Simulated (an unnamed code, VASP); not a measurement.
# SiTe2 in two plane-wave programs

Wanted: the spread between two codes on one cell, functional and k mesh. The cell is taken from a series of runs on this material, whose earlier steps may have relaxed, scaled, displaced or heated it; both programs get it as it stands.

Calculated with the unnamed code; plane waves, with VASP 6.6.1 beside it; PBEsol.

### 1. Set-up

The cell holds 3 atoms: 1 Si and 2 Te. Its edges and angles: a = 3.627 Å, b = 3.712 Å, c = 30.424 Å, α = 90.0°, β = 90.0°, γ = 119.3°. Vacuum lies along c.

### 2. The unnamed code: zone-centre phonons, PBEsol

The unnamed code runs on its PAW soft_1 files.

Second derivatives magnify differences that forces hide, and they need a tight electronic threshold.

input.yaml reads:

```yaml
crystal:
  lattice:
    - [3.6274177137, 0.0, 0.0]
    - [-1.8137088568, 3.2385937012, 0.0]
    - [0.0, 0.0, 30.424]
  atoms:
    - { symbol: Si, position: [0.0, 0.0, 0.328687878] }
    - { symbol: Te, position: [0.330741882, 0.6614837639, 0.382232404] }
    - { symbol: Te, position: [0.669258118, 0.3385162361, 0.275143352] }
  periodic: [true, true, false]
kpoints:
  mp_grid: { grid: [15, 15, 1] }
hamiltonian:
  xc: pbesol
  pseudopotentials: { kind: paw, paw: { folder: soft_1 }, xc_functional: pbe }
scf:
  occupations: { method: methfessel_paxton, width: 0.2 }
output:
  eigenvalues: true
phonons:
  method: dfpt
```

Run with:

```bash
dft run input.yaml --threads 8 --pin off --max-ram 16384MiB --backend cpu --events-out ev --progress --plain --runs-dir out
```

Numbers of over 12 decimals in the logs are rounded to 6 here.

Output:

```text
Warning: crystal.symmetry: narrowed to the stabiliser of the run's FFT grids — unitary ops 4 → 2. A phonons.method: dfpt run fills in the rows of the dynamical matrix that it does not solve by its symmetry operations, which is exact only for operations that map its FFT grids onto themselves: filled in by any other, the frequencies could depend on the order in which like atoms are typed, or, by more than the grids' own error, on where the crystal sits among the grids' points. Excluded: 2 operations. The run can therefore solve more perturbations, solve them on more k-points, or both, and cost more. [rest of the remark cut]
Engine: dft, aarch64-unknown-linux-gnu
Pseudopotentials: kind: paw
Pseudopotential: Si, paw, valence charge 4, recommended cutoff 420 eV (normal), soft_1/Si.paw
Pseudopotential: Te, paw, valence charge 16, recommended cutoff 420 eV (normal), soft_1/Te.paw
Functional definition: PBEsol
  exchange = pbesol_x
  correlation = pbesol_c
Crystal: 3 atoms, lattice volume = 357.413 Å³
Basis set: ecut = 420 eV, 6961 PW (Γ), exchange–correlation on 50×50×432 points (8 copies of the dense FFT grid, shifted against one another)
Bands: 22, of which v1, the nominal top of the filled ones, is band 18 counted from 1 (17 counted from 0)
Symmetry: 4 space group operations
k-points: 64 of 225 (irreducible under 2 space group operations, time reversal used)
Non-local potential: Si, projectors of the file, l = 0: 2, l = 1: 2, l = 2: 1
Non-local potential: Te, projectors of the file, l = 0: 2, l = 1: 2, l = 2: 2, l = 3: 1
PAW form: soft (Blöchl's): semilocal exchange-correlation on the pseudo side does not see the compensation charge
PAW frozen core: Si, regenerated for the run's functional, and the local potential with it (the file was generated under x = pbe(κ = 0.804, μ = 0.219515), c = pbe(β = 0.066725))
PAW frozen core: Te, regenerated for the run's functional, and the local potential with it (the file was generated under x = pbe(κ = 0.804, μ = 0.219515), c = pbe(β = 0.066725))
PAW one-centre angular grid: Si, 110 points (default); XC on 64 Gauss nodes
PAW one-centre angular grid: Te, 590 points (default); XC on 64 Gauss nodes
Initial density: superposition of atomic densities (neutral atoms: chi_scale 0, normalization atom)
Initial wavefunctions: pseudopotential atomic-orbital guess
Functional: x = pbesol(κ = 0.804, μ = 0.123457), c = pbesol(β = 0.046)
iter 1 solved again at ethr=1.91e-3 eV; its pass at ethr=3.10e-3 eV (dr2=6.89e-1 eV) is discarded
SCF iter   1: F=—  HF=-14424.689128 eV  |F-HF|=—  |Δ(HF+E_count)|=         —  Δρ=1.01e-2  dr2=7.03e-1  ethr=1.91e-3  ⟨swp⟩=1.6  Hψ=14270  notcnv=0
preconditioner: auto → LDOS  [metal: Δε(μ)=0.031 eV  Ē_g=8.700 eV  σ=0.200 eV  W_gap=0.13  n_scr=18 (ndim 8)  ℏωp=7.9 eV  f_vac=0.745  D(μ)=1.29/eV (n_scr^D=6)  β→1.0]
SCF iter   2: F=—  HF=-14424.617203 eV  |F-HF|=—  |Δ(HF+E_count)|=   7.19e-2  S|Δr|=    0.00e0  Δρ=4.81e-3  dr2=3.58e-1  ethr=1.91e-3  ⟨swp⟩=5.4  Hψ=4493  notcnv=0
SCF iter   3: F=—  HF=-14424.553215 eV  |F-HF|=—  |Δ(HF+E_count)|=   6.40e-2  S|Δr|=    0.00e0  Δρ=1.86e-3  dr2=2.87e-2  ethr=9.93e-4  ⟨swp⟩=4.3  Hψ=4329  notcnv=0
SCF iter   4: F=—  HF=-14424.546889 eV  |F-HF|=—  |Δ(HF+E_count)|=   6.33e-3  S|Δr|=    0.00e0  Δρ=2.42e-4  dr2=5.22e-4  ethr=7.97e-5  ⟨swp⟩=3.9  Hψ=3129  notcnv=0
SCF iter   5: F=—  HF=-14424.546819 eV  |F-HF|=—  |Δ(HF+E_count)|=   7.03e-5  S|Δr|=    0.00e0  Δρ=7.29e-5  dr2=3.09e-5  ethr=1.45e-6  ⟨swp⟩=3.8  Hψ=3243  notcnv=0
SCF iter   6: F=—  HF=-14424.546818 eV  |F-HF|=—  |Δ(HF+E_count)|=   9.45e-7  S|Δr|=    0.00e0  Δρ=1.25e-5  dr2=4.24e-7  ethr=8.57e-8  ⟨swp⟩=3.4  Hψ=3154  notcnv=0
SCF iter   7: F=—  HF=-14424.546862 eV  |F-HF|=—  |Δ(HF+E_count)|=   4.39e-5  S|Δr|=    0.00e0  Δρ=3.60e-6  dr2=4.68e-8  ethr=1.18e-9  ⟨swp⟩=3.6  Hψ=3295  notcnv=0
SCF iter   8: F=—  HF=-14424.546862 eV  |F-HF|=—  |Δ(HF+E_count)|=   3.39e-8  S|Δr|=    0.00e0  Δρ=7.87e-7  dr2=2.35e-9  ethr=1.30e-10  ⟨swp⟩=2.9  Hψ=2969  notcnv=0
SCF iter   9: F=—  HF=-14424.546862 eV  |F-HF|=—  |Δ(HF+E_count)|=   9.26e-9  S|Δr|=    0.00e0  Δρ=2.10e-7  dr2=1.42e-10  ethr=6.54e-12  ⟨swp⟩=3.5  Hψ=3488  notcnv=0
SCF iter  10: F=-14424.546862 eV  HF=-14424.546862 eV  |F-HF|=3.06e-10  |Δ(HF+E_count)|=   1.87e-9  S|Δr|=    0.00e0  Δρ=3.85e-8  dr2=4.38e-12  ethr=1.00e-12  ⟨swp⟩=17.4  Hψ=12122  notcnv=0
SCF 1 converged in 10 iterations: F = -14424.546862 eV  dr2 = 4.38e-12
  greatest PAW one-centre occupation: 0.998 electrons in one spin orbital (limit 2), on the Te atom at site 2 (counted from 0), in its partial waves of l = 2
DFPT response loops at Γ: preconditioner auto → none (partly filled bands, converged f_vac=0.750); β = 0.50; Broyden in place of MSR1
SCF converged after 10 iterations
Stability not checked: this state was not tested for a lower state beside it, because cold or Methfessel-Paxton smearing, or corrected tetrahedra, fill the levels in a way that the test cannot read (fill_not_monotonic; see scf.lower_state_search)
Free energy (F): -14424.546862 eV
Harris-Foulkes:  -14424.546862 eV  (|F-HF|=3.06e-10)
Internal energy: -14424.547705 eV  (E = F + TS)
E sigma→0 (E₀):  -14424.547073 eV
Entropy (-TS):   0.000843 eV (0.281 meV/atom)
Fermi energy:    -4.681248 eV
--- Per-component energies (eV) ---
  E_band       = -989.882690
  E_kinetic    = 388.476887
  E_local      = -60525.502717  (includes V_loc(G=0)·N_el)
  E_nonlocal   = 158.413030
  E_hartree    = 30017.832462
  E_xc         = -300.053710
  E_vxc        = -253.016901  (∫ρ·V_xc dr)
  E_paw        = -9684.558682  (= ΣΔE_a)
  E_vpaw       = -793.918011  (= ΣTr[D̂ρ^β])
  E_aug_tail   = 0.000209  (compensation charges beyond the density's cutoff)
  E_ewald      = 25520.063633
  E_core_change = 0.781183  (= ΣΔE_core)
  E_smearing   = 0.000843  (= −TS)
  E_closure    = -0.000000  (closes the sum)
  Σ components = -14424.546862   (vs F -14424.546862, Δ=0.00e0)
--- Band table (eV; the first three rows and the last of 64) ---
  k-point 0: bands = [... 14 lower, -5.2787, -4.9576, -4.6692, -4.4088, -3.0043, -1.5246 (-1.5246°), -1.1710, -1.1364]
  k-point 1: bands = [... 14 lower, -6.0247, -5.2411, -4.9221, -4.2646, -2.6190, -1.5459 (-1.5459°), -1.0983, -0.9378]
  k-point 2: bands = [... 14 lower, -6.8434, -5.7263, -5.7153, -4.1963, -2.5350, -1.5431 (-1.5431°), -0.8611, -0.4186]
  k-point 63: bands = [... 14 lower, -8.8300, -7.8875, -7.0058, -5.7603, -3.6284, -1.8369, -0.3419, 0.2776]
  ° read free of the cell's end (the report's vacuum.weakly_bound_levels)
--- Phonons (Γ-DFPT): 9 representative perturbations + reference, on 64 of 225 k-points (Σ response iterations 33) ---
  ASR residual: 2.057e-5 → 0.000e0 eV/Å²; symmetrization residual: 1.044e-5 eV/Å²
  The last average, over the group as it would stand without the narrowing to the FFT grids, took up to 8.216e-7 eV/Å² of the zone centre's force constants
  ASR residual per site (eV/Å²): 2.06e-5 1.52e-5 1.45e-5
  Γ frequencies (cm⁻¹): 0.00 0.00 0.00 84.74 86.74 149.12 209.16 217.54 306.11
  non-analytic LO–TO correction: not included (Born effective charges unavailable; polar crystals: no LO–TO splitting at Γ)
```

Wall time 62 s (8 threads of Arm Neoverse V2, shared host); peak memory 2 GiB.

(Continued in part 2 of 2.)

[Lines on the potential files, build, host, timing and source positions are cut from VASP's logs without a mark.]

[Logs are printed without paths, hosts, clocks, repeated set-up lines and the standing remarks that a program may print on its own settings, such as how far it seeks lower states.]

[Hosts, paths, dates, database ids (printed as entryN), source tags and the programs' standing remarks are cut or masked in the printed files.]

[VASP runs that did not converge can be left out without a line of their own.]
